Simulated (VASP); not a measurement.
Input of a VASP 6.6.1 run:

INCAR

```
PREC     = Accurate       # precision mode
ENCUT    = 520            # plane-wave cutoff, eV
EDIFF    = 1E-8           # SCF threshold, eV
ISMEAR   = 0              # smearing method
SIGMA    = 0.01           # smearing width, eV
LREAL    = F              # projectors in reciprocal space
LASPH    = T              # aspherical terms in the spheres
NELM     = 60             # most SCF steps
ALGO     = Normal         # electronic algorithm
ISIF     = 2              # what is computed and relaxed
LWAVE    = F              # write WAVECAR
LCHARG   = F              # write CHGCAR
METAGGA  = R2SCAN         # meta-GGA
LMIXTAU  = T            
LCALCEPS = T
```

Contents of KPOINTS:

```
regular mesh
0
Gamma
  6 6 6
```

File POSCAR:

```
InP
1.0
    0.0000000000      2.8651740058      2.8651740058
    2.8651740058      0.0000000000      2.8651740058
    2.8651740058      2.8651740058      0.0000000000
In P
1 1
Direct
    0.0000000000      0.0000000000      0.0000000000
    0.2500000000      0.2500000000      0.2500000000
```

Potentials or basis: VASP PAW PBE potentials, release 64 (In_d, P).

Command:

```sh
$ cat potpaw_PBE.64/In_d/POTCAR potpaw_PBE.64/P/POTCAR > POTCAR
$ mpirun -np 1 vasp_std > vasp.out
```

Task: Estimate the electronic dielectric tensor (diagonal).

Result: 8.61.

Task: What does it give for the Born charges (mean of the diagonal)?

Result: In +2.44; P -2.44 e.

Task: Estimate the band gap on the k mesh.

Result: 1.56 eV.

Dipole moments of the cell (e·Å, modulo the quantum; the electronic one includes what the last applied field induces): ionic 7.163, 7.163, 7.163; electronic 0.005, 0.005, 0.025

Caveat: the cell differs from its parent crystal (strain -3.0%); spin-orbit coupling is left out, which moves the levels of the heavy elements. A k mesh can miss the band edges.

The VASP run behind this (2 atoms in its input) needed 21 min of wall time on one MPI rank of Intel Xeon 6975P-C (Granite Rapids). The host was shared with other jobs.

Refining the calculation:

There is a warning in the output of the VASP run above:

```
One or more components of EFIELD_PEAD are too large for comfort. In
all probability, you are too near to the onset of Zener tunneling.
Possible SOLUTIONS:
) Choose a smaller electric field.
) Use a less dense grid of k-points.
```

The finite field is too strong for this gap and k mesh. Near the onset of Zener tunnelling the polarised state is no longer stable, and the response needn't be linear. A weaker field also needs a tight EDIFF, as the signal shrinks with it.

The run was repeated with this line in the INCAR, all else as before:

```
EFIELD_PEAD = 0.002 0.002 0.002
```

The warning no longer appears.

|  | first run | second run |
| --- | --- | --- |
| electronic dielectric constant, mean of the diagonal | 8.61 | 8.58 |
| largest Born charge in size, mean of the diagonal (e) | 2.44 | 2.49 |

With the change the largest Born charge rises by 0.05 e. The weaker field's signal is nearer the noise of the electronic convergence, so the difference is a guide to the uncertainty rather than a correction.

Both runs used VASP 6.6.1, the later one in a build with local bug fixes that don't change this comparison. The second took 11 min on one core of an Intel Xeon 6975P-C, on a shared host.
